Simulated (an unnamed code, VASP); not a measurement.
**One calculation of Si3BTe2, two programs**

File INCAR:

```
SYSTEM = Si3BTe2
  PREC = Accurate
  ENCUT = 600
  EDIFF = 1E-6
  ISMEAR = 0
  SIGMA = 0.1
  LREAL = .False.
  LASPH = .True.
  NELM = 80
  ALGO = Fast
  ISIF = 3
  LWAVE = .False.
  LCHARG = .False.
  GGA = PE
  IBRION = 2
  NSW = 100
  EDIFFG = -0.01
```

KPOINTS

```
regular mesh
0
Gamma
  12 12 4
  0 0 0
```

File POSCAR:

```
Si3BTe2
1.0
    3.1217777188      0.0000000000      0.0000000000
    0.0000000000      3.1217777188      0.0000000000
    0.0000000000      0.0000000000     12.6797877206
Si B Te
3 1 2
Direct
    0.0000000000      0.0000000000      0.7003292011
    0.0000000000      0.0000000000      0.2447502158
    0.5000000000      0.5000000000      0.7871409341
    0.5000000000      0.5000000000      0.2773791067
    0.0000000000      0.0000000000      0.0365357334
    0.5000000000      0.5000000000      0.4538648189
```

Input for the unnamed code:

```yaml
crystal:
  lattice:
    - [3.1217777188, 0.0, 0.0]
    - [0.0, 3.1217777188, 0.0]
    - [0.0, 0.0, 12.6797877206]
  atoms:
    - { symbol: Si, position: [0.0, 0.0, 0.7003292011] }
    - { symbol: Si, position: [0.0, 0.0, 0.2447502158] }
    - { symbol: Si, position: [0.5, 0.5, 0.7871409341] }
    - { symbol: B, position: [0.5, 0.5, 0.2773791067] }
    - { symbol: Te, position: [0.0, 0.0, 0.0365357334] }
    - { symbol: Te, position: [0.5, 0.5, 0.4538648189] }
basis:
  ecutwfc: 420
kpoints:
  mp_grid: { grid: [12, 12, 4] }
hamiltonian:
  xc: pbe
scf:
  occupations: { method: gaussian, width: 0.1 }
output:
  forces: true
  stress: true
  eigenvalues: true
  write_density: true
  write_potential: true
  elf: true
  volumetric_format: npy
relax:
  adjacent_minimum: "off"
  f_tol: 0.01
  max_steps: 80
  cell: { stress_tol: 0.05 }
```

Change from the starting cell: species swapped into the MnAl2Cr3 type (P4mm, No. 99).

Alike in both runs: task relaxation of cell and atoms; functional PBE; k mesh 12 × 12 × 4; occupations gaussian, width 0.1 eV; no spin polarisation.

|  | VASP | unnamed code |
| --- | --- | --- |
| version | VASP 6.6.1 | unnamed code |
| potentials or method | VASP PAW PBE potentials, release 64 (Si, B, Te), cutoff 600 eV | scalar-relativistic, plane waves, PAW |
| valence electrons in the cell | 27 | 47 |

```csv
,VASP,unnamed code,unnamed code less VASP
"gap on the k mesh at the Fermi level, each at its own relaxed structure (eV)",none,none,-
relaxed volume (Å³/atom),20.72,20.72,-0.001
relaxed length of the cell vector where the two differ most in proportion (Å),12.657,12.668,+0.0111
```

A gap of «none» marks a metal or a gap that the smearing closes. VASP's potentials hold 27 valence electrons a cell and the unnamed code's 47, so a difference there can come from the potentials and not from the codes.

Spin-orbit coupling is off throughout. Noted on VASP's run: too few bands were computed for a metal, which may touch its energy and stress.

Cost of the runs:

- unnamed code: 106 s of wall time on 1 thread of an Intel Xeon 6975P-C (Granite Rapids), started by `dft run input.yaml --threads 1 --pin off --max-ram 2560MiB --backend cpu --events-out ev --progress --plain --runs-dir out`.

Each run was timed once on a shared host, so it is rough. The unnamed code's time covers its whole relaxation, of 6 steps. The unnamed code was a development build.

Follow-up:

The output of the VASP run above holds a warning:

```
Your highest band is occupied at some k-points! Unless you are
performing a calculation for an insulator or semiconductor, without
unoccupied bands, you have included TOO FEW BANDS!! Please increase
the parameter NBANDS in file INCAR to ensure that the highest band
is unoccupied at all k-points. It is always recommended to include
a few unoccupied bands to accelerate the convergence of
molecular-dynamics runs (even for insulators or semiconductors),
since the presence of unoccupied bands improves wavefunction
prediction and helps to suppress 'band-crossings'.
```

With 17 bands the highest one wasn't always empty. A run without an empty band can't tell whether further states should be occupied, and if they should, its results are off.

So the calculation was run again with this line in the INCAR, and nothing else changed:

```
NBANDS = 24
```

The warning no longer appears.

|  | first run | second run |
| --- | --- | --- |
| relaxed volume per atom (Å³) | 20.72 | 20.69 |
| relaxed length of the third cell vector (Å) | 12.657 | 12.660 |

Here the values hardly move, which could only be known by checking.

Both runs used VASP 6.6.1, the later one in a build with local bug fixes.
